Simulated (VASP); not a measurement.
# LiSe6 (P6/mmm) in VASP: relaxation of cell and atoms with PBE+D3(BJ)

Aim: the relaxation of cell and atoms of LiSe6 with PBE+D3(BJ).

Everything below comes from runs of VASP 6.6.1. Logs are shortened: lines on timing, memory, paths and dates and some standing lists are left out, and cuts for length are marked.

## (1) The cell of the first run

Symmetry: P6/mmm, No. 191, hexagonal system. The conventional cell has a = 8.628 Å, b = 8.628 Å, c = 2.661 Å, α = 90.00°, β = 90.00°, γ = 120.00°. Li (site symmetry 6/mmm) has 2 Li at 2.66 Å and 12 Se at 3.11 Å within 3.5 Å. Within 3.5 Å of Se (site symmetry m2m) lie 5 Se at 2.66 to 3.00 Å and 2 Li at 3.11 Å.

## (2) Relaxation of cell and atoms, PBE+D3(BJ)

INCAR

```
SYSTEM = LiSe6
PREC     = Accurate       ! precision mode
ENCUT    = 600            ! plane-wave cutoff, eV
EDIFF    = 1E-6           ! SCF threshold, eV
ISMEAR   = 0              ! smearing method
SIGMA    = 0.1            ! smearing width, eV
LREAL    = .False.        ! projectors in reciprocal space
LASPH    = .True.         ! aspherical terms in the spheres
NELM     = 100            ! most SCF steps
ALGO     = Normal         ! electronic algorithm
ISIF     = 3              ! what is computed and relaxed
LWAVE    = .False.        ! write WAVECAR
LCHARG   = .False.        ! write CHGCAR
GGA      = PE             ! functional
IVDW     = 12             ! dispersion correction
IBRION   = 2              ! ionic algorithm
NSW      = 100            ! ionic steps
EDIFFG   = -0.01          ! ionic threshold
```

KPOINTS

```
Automatic mesh
0
Gamma
  6 6 14
  0 0 0
```

POSCAR

```
LiSe6
1.0
    8.6282152025      0.0000000000      0.0000000000
   -4.3141076013      7.4722535547      0.0000000000
    0.0000000000      0.0000000000      2.6608298283
Li Se
1 6
Direct
    0.0000000000      0.0000000000      0.5000000000
    0.3262000393      0.3262000393      0.0000000000
    0.0000000000      0.6737999607      0.0000000000
    0.6737999607      0.0000000000      0.0000000000
    0.0000000000      0.3262000393      0.0000000000
    0.6737999607      0.6737999607      0.0000000000
    0.3262000393      0.0000000000      0.0000000000
```

Potentials or basis: VASP PAW PBE potentials, release 64 (Li_sv, Se).

Launch:

```bash
$ cat potpaw_PBE.64/Li_sv/POTCAR potpaw_PBE.64/Se/POTCAR > POTCAR
$ mpirun -np 1 vasp_std > vasp.out
```

OUTCAR:

```text
SYSTEM = LiSe6
   PREC = Accurate
   ENCUT = 600
   EDIFF = 1E-6
   ISMEAR = 0
   LREAL = .False.
   LASPH = .True.
   NELM = 100
   ISIF = 3
   GGA = PE
   IVDW = 12
   IBRION = 2
   NSW = 100
   EDIFFG = -0.01
 IVDW          = 12

 ion  position               nearest neighbor table
   1  0.000  0.000  0.500-
   2  0.326  0.326  0.000-
   3  0.000  0.674  0.000-
   4  0.674  0.000  0.000-
   5  0.000  0.326  0.000-
   6  0.674  0.674  0.000-
   7  0.326  0.000  0.000-

  LATTYP: Found a hexagonal cell.
 ALAT       =     8.6282152025
 C/A-ratio  =     0.3083870494

  Lattice vectors:

 A1 = (   8.6282152025,   0.0000000000,   0.0000000000)
 A2 = (  -4.3141076013,   7.4722535547,   0.0000000000)
 A3 = (   0.0000000000,   0.0000000000,   2.6608298283)

Analysis of symmetry for initial positions (statically):
=====================================================================
 Subroutine PRICEL returns:
 Original cell was already a primitive cell.

 Routine SETGRP: Setting up the symmetry group for a
 hexagonal supercell.

 Subroutine GETGRP returns: Found 24 space group operations
 (whereof 24 operations were pure point group operations)
 out of a pool of 24 trial point group operations.

The static configuration has the point symmetry D_6h.

Analysis of symmetry for dynamics (positions and initial velocities):
=====================================================================
 Subroutine PRICEL returns:
 Original cell was already a primitive cell.

 Routine SETGRP: Setting up the symmetry group for a
 hexagonal supercell.

 Subroutine GETGRP returns: Found 24 space group operations
 (whereof 24 operations were pure point group operations)
 out of a pool of 24 trial point group operations.

The dynamic configuration has the point symmetry D_6h.

 Subroutine INISYM returns: Found 24 space group operations
 (whereof 24 operations are pure point group operations),
 and found     1 'primitive' translations

----------------------------------------------------------------------------------------

                                     Primitive cell

  volume of cell :     171.5496

  direct lattice vectors                    reciprocal lattice vectors
     8.628215202  0.000000000  0.000000000     0.115898825  0.066914218  0.000000000
    -4.314107601  7.472253555  0.000000000     0.000000000  0.133828435  0.000000000
     0.000000000  0.000000000  2.660829828     0.000000000  0.000000000  0.375822606

  length of vectors
     8.628215202  8.628215203  2.660829828     0.133828435  0.133828435  0.375822606

  position of ions in fractional coordinates (direct lattice)
     0.000000000  0.000000000  0.500000000
     0.326200039  0.326200039  0.000000000
     0.000000000  0.673799961  0.000000000
     0.673799961  0.000000000  0.000000000
     0.000000000  0.326200039  0.000000000
     0.673799961  0.673799961  0.000000000
     0.326200039  0.000000000  0.000000000

  ion indices of the primitive-cell ions
   primitive index   ion index
                 1           1
                 2           2
                 3           3
                 4           4
                 5           5
                 6           6
                 7           7

----------------------------------------------------------------------------------------

 KPOINTS: Automatic mesh

Automatic generation of k-mesh.
 Grid dimensions read from file:
 generate k-points for:    6    6   14

 Generating k-lattice:

  Cartesian coordinates                     Fractional coordinates (reciprocal lattice)
     0.019316471  0.011152370  0.000000000     0.166666667  0.000000000  0.000000000
     0.000000000  0.022304739  0.000000000     0.000000000  0.166666667  0.000000000
     0.000000000  0.000000000  0.026844472     0.000000000  0.000000000  0.071428571

  Length of vectors
     0.022304739  0.022304739  0.026844472

  Shift w.r.t. Gamma in fractional coordinates (k-lattice)
     0.000000000  0.000000000  0.000000000

 Subroutine IBZKPT returns following result:
 ===========================================

 Found     56 irreducible k-points:

 Following reciprocal coordinates:
            Coordinates               Weight
  0.000000  0.000000  0.000000      1.000000
  0.166667  0.000000  0.000000      6.000000
  0.333333  0.000000  0.000000      6.000000
  0.500000  0.000000  0.000000      3.000000
  0.166667  0.166667  0.000000      6.000000
  0.333333  0.166667  0.000000     12.000000
[... 16 lines left out ...]
  0.166667  0.000000  0.214286     12.000000
  0.333333  0.000000  0.214286     12.000000
 [... further k-points ...]
   k-points           NKPTS =     56   k-points in BZ     NKDIM =     56   number of bands    NBANDS=     23
   number of dos      NEDOS =    301   number of ions     NIONS =      7
   total plane-waves  NPLWV = 117600
   dimension x,y,z NGX =    70 NGY =   70 NGZ =   24
   dimension x,y,z NGXF=   140 NGYF=  140 NGZF=   48
   ions per type =               1   6
   NGX,Y,Z   is equivalent  to a cutoff of  13.49, 13.49, 14.99 a.u.
   NGXF,Y,Z  is equivalent  to a cutoff of  26.97, 26.97, 29.99 a.u.
 SYSTEM =  LiSe6
   PREC   = accura    normal or accurate (medium, high low for compatibility)
   ISTART =      0    job   : 0-new  1-cont  2-samecut
   ICHARG =      2    charge: 1-file 2-atom 10-const
   ISPIN  =      1    spin polarized calculation?
   LNONCOLLINEAR =      F non collinear calculations
   LSORBIT =      F    spin-orbit coupling
   LASPH  =      T    aspherical Exc in radial PAW
   ENCUT  =  600.0 eV  44.10 Ry    6.64 a.u.  17.23 17.23  5.31*2*pi/ulx,y,z
   NELM   =    100;   NELMIN=  2; NELMDL= -5     # of ELM steps
   EDIFF  = 0.1E-05   stopping-criterion for ELM
   LREAL  =      F    real-space projection
   EDIFFG = -.1E-01   stopping-criterion for IOM
   NSW    =    100    number of steps for IOM
   IBRION =      2    ionic relax: 0-MD 1-quasi-New 2-CG
   NFREE  =      1    steps in history (QN), initial steepest desc. (CG)
   ISIF   =      3    stress and relaxation
   ISYM   =      2    0-nonsym 1-usesym 2-fastsym
   POTIM  = 0.5000    time-step for ionic-motion
   TEBEG  =    0.0;   TEEND  =   0.0 temperature during run
   PSTRESS=    0.0 pullay stress
   NELECT =      39.0000    total number of electrons
   NUPDOWN=      -1.0000    fix difference up-down
   EMIN   =  10.00;   EMAX   =-10.00  energy-range for DOS
   EFERMI =   0.00;   METHOD = LEGACY
   ISMEAR =     0;   SIGMA  =   0.10  broadening in eV -4-tet -1-fermi 0-gaus
   EFERMI_NEDOS =   21; number of points for ismear=-14 and -15
   IALGO  =     38    algorithm
   IMIX   =      4    mixing-type and parameters
     AMIX     =   0.40;   BMIX     =  1.00
     AMIX_MAG =   1.60;   BMIX_MAG =  1.00
  volume/ion in A,a.u.               =      24.51       165.38
  Fermi-wavevector in a.u.,A,eV,Ry     =   0.999156  1.888130 13.582859  0.998312
  Thomas-Fermi vector in A             =   2.131427
   LORBIT       =      0    0 simple, 1 ext, 2 COOP (PROOUT), +10 PAW based schemes
   GGA     = PE    functional components
   LHFCALC =     F    Hartree Fock is set to
   AEXX    =    0.0000 exact exchange contribution
   IVDW    =    12    specifies the selected vdW correction
   LEPSILON=     F    determine dielectric tensor
   LRPA    =     F    only Hartree local field effects (RPA)
 conjugate gradient relaxation of ions
 non-spin polarized calculation
 Gauss-broadening in eV      SIGMA  =   0.10
  energy-cutoff  :      600.00
  volume of cell :      171.55
 maximum number of plane-waves:      5763
 NGX is ok and might be reduce to    70
   NGX = 35   NGY = 35   NGZ = 11

--------------------------------------- Ionic step        1  -------------------------------------------

 number of electron      39.0000005 magnetization

 Free energy of the ion-electron system (eV)
  ---------------------------------------------------
  ext. energy  EPLUGINS =         0.00000000
  ---------------------------------------------------
  free energy    TOTEN  =       -22.19586612 eV

  energy without entropy =      -22.17867373  energy(sigma->0) =      -22.18726992

------------------------ aborting loop because EDIFF is reached ----------------------------------------

 Edisp (eV)   -2.15629

 E8    (eV) :    -0.8799

  FORCE on cell =-STRESS in cart. coord.  units (eV):
  Direction    XX          YY          ZZ          XY          YZ          ZX
  --------------------------------------------------------------------------------------
  -------------------------------------------------------------------------------------
  Total      -0.33393    -0.33393    -0.94272     0.00000    -0.00000     0.00000
  in kB      -3.11869    -3.11869    -8.80443     0.00000    -0.00000     0.00000
  external pressure =       -5.01 kB  Pullay stress =        0.00 kB
[... 296 lines left out ...]
  energy  without entropy=      -24.3400969215  energy(sigma->0) =      -24.34867367

--------------------------------------- Ionic step        8  -------------------------------------------

 number of electron      39.0000007 magnetization

 Free energy of the ion-electron system (eV)
  ---------------------------------------------------
  ext. energy  EPLUGINS =         0.00000000
  ---------------------------------------------------
  free energy    TOTEN  =       -22.19308978 eV

  energy without entropy =      -22.17582262  energy(sigma->0) =      -22.18445620

 E-fermi :   3.3014     XC(G=0):  -8.8634

 val. band max:        3.2841962847   @ k =   0.3333   0.3333   0.2143
 cond. band min:       3.3153316317   @ k =   0.1667   0.0000   0.4286
 fundamental gap:      0.0311353470
 Fermi energy:         3.3014308354

 k-point     1 :       0.0000    0.0000    0.0000
  band No.  band energies     occupation
      1     -44.0907      2.00000
      2     -12.5261      2.00000
      3     -11.5862      2.00000
      4     -11.5862      2.00000
      5     -11.0912      2.00000
      6     -11.0912      2.00000
[... 613 lines left out ...]
     22       3.2680      1.36361
     23       3.7772      0.00000

 [... further k-points ...]

------------------------ aborting loop because EDIFF is reached ----------------------------------------

 Edisp (eV)   -2.16458

 E8    (eV) :    -0.8834

  FORCE on cell =-STRESS in cart. coord.  units (eV):
  Direction    XX          YY          ZZ          XY          YZ          ZX
  --------------------------------------------------------------------------------------
  -------------------------------------------------------------------------------------
  Total      -0.00527    -0.00527    -0.04585     0.00000     0.00000     0.00000
  in kB      -0.04937    -0.04937    -0.42952     0.00000     0.00000     0.00000
  external pressure =       -0.18 kB  Pullay stress =        0.00 kB
[... 22 lines left out ...]
  FREE ENERGIE OF THE ION-ELECTRON SYSTEM (eV)
  ---------------------------------------------------
  free  energy   TOTEN  =       -24.3576686188 eV

  energy  without entropy=      -24.3404014581  energy(sigma->0) =      -24.34903504

 reached required accuracy - stopping structural energy minimisation
```

It took 13 min on 1 thread of Intel Xeon Platinum 8375C at 2.90GHz (Ice Lake), shared host; peak memory 0.51 GiB.

What came out:

| Property | Result |
| --- | --- |
| Free energy | -24.3577 eV |
| Relaxed volume | 24.43 Å³/atom |
| Relaxed cell | a = 8.641 Å, b = 8.641 Å, c = 2.645 Å, α = 90.00°, β = 90.00°, γ = 120.00° |
| Space group after relaxing (to 0.05 Å) | P6/mmm (No. 191) |
| Energy gained by relaxing | 0.8 meV/atom |
| Ionic steps | 8 |
| Pressure after relaxing | 0.0 GPa |
| Dispersion energy per atom | -0.309 eV |

Forces on the atoms (eV/Å):
```
Li   0.000  0.000  0.000
Se  -0.001 -0.002  0.000
Se  -0.001  0.002  0.000
Se   0.002  0.000  0.000
Se   0.001 -0.002  0.000
Se   0.001  0.002  0.000
Se  -0.002  0.000  0.000
```

Step by step:
```
step  energy change (eV)  largest force (eV/Å)  pressure (GPa)  volume (Å³)
   1              0.0000                0.0519           -0.50       171.55
   2             -0.0033                0.0367            0.16       169.65
   3             -0.0035                0.0397            0.04       169.99
   4             -0.0039                0.0317            0.06       170.03
   5             -0.0047                0.0078            0.08       170.15
   6             -0.0048                0.0012            0.10       170.19
   7             -0.0051                0.0002            0.07       170.41
   8             -0.0055                0.0021           -0.02       171.02
```

Final structure:
```
Li Se
1.0
     8.64137    0.00000    0.00000
    -4.32068    7.48364    0.00000
     0.00000    0.00000    2.64460
Li Se
1 6
Direct
  0.00000 0.00000 0.50000
  0.32411 0.32411 0.00000
  0.00000 0.67589 0.00000
  0.67589 0.00000 0.00000
  0.00000 0.32411 0.00000
  0.67589 0.67589 0.00000
  0.32411 0.00000 0.00000
```

Levels at points of the mesh, in eV from the Fermi level:
```csv
k point,band 15,band 16,band 17,band 18,band 19,band 20,band 21,band 22,band 23
"(0.00, 0.00, 0.00)",-2.69,-1.53,-1.53,0.58,1.20,2.02,3.48,3.88,4.16
"(0.50, 0.00, 0.00)",-1.48,-1.35,-0.63,-0.61,0.40,3.34,3.67,3.81,4.01
"(0.00, 0.00, 0.50)",-3.55,-2.65,-2.65,-0.76,-0.76,-0.13,-0.13,1.06,1.06
"(0.50, 0.00, 0.50)",-3.12,-3.02,-2.12,-2.02,-1.93,0.30,1.10,1.10,1.74
```

Caveat: the cutoff is under 1.25 times the usual one of these potentials, so pressure, stress and relaxed cells hold a basis-set (Pulay) error; the bands computed are all filled at some k points, so no gap is given.

In VASP's log, the TOTEN of an electronic step leaves out the dispersion correction, which the final TOTEN includes.

A closer look at the VASP input:

There is a warning in the output of the VASP run above:

```
Your highest band is occupied at some k-points! Unless you are
performing a calculation for an insulator or semiconductor, without
unoccupied bands, you have included TOO FEW BANDS!! Please increase
the parameter NBANDS in file INCAR to ensure that the highest band
is unoccupied at all k-points. It is always recommended to include
a few unoccupied bands to accelerate the convergence of
molecular-dynamics runs (even for insulators or semiconductors),
since the presence of unoccupied bands improves wavefunction
prediction and helps to suppress 'band-crossings'.
```

With 23 bands the highest one wasn't always empty. A run without an empty band can't tell whether further states should be occupied, and if they should, its results are off.

So the calculation was run again with this line in the INCAR, all else as before:

```
NBANDS = 33
```

The warning no longer appears.

|  | first run | second run |
| --- | --- | --- |
| energy per atom, σ → 0 (eV) | -3.4784 | -3.4784 |
| relaxed volume per atom (Å³) | 24.43 | 24.43 |
| relaxed length of the first cell vector (Å) | 8.641 | 8.641 |
| relaxed length of the third cell vector (Å) | 2.645 | 2.645 |

Here the values hardly move, which could only be known by checking.

Both runs used VASP 6.6.1, the later one in a build with local bug fixes. The second took 16 min on one core of an Intel Xeon Platinum 8375C, on a shared host.
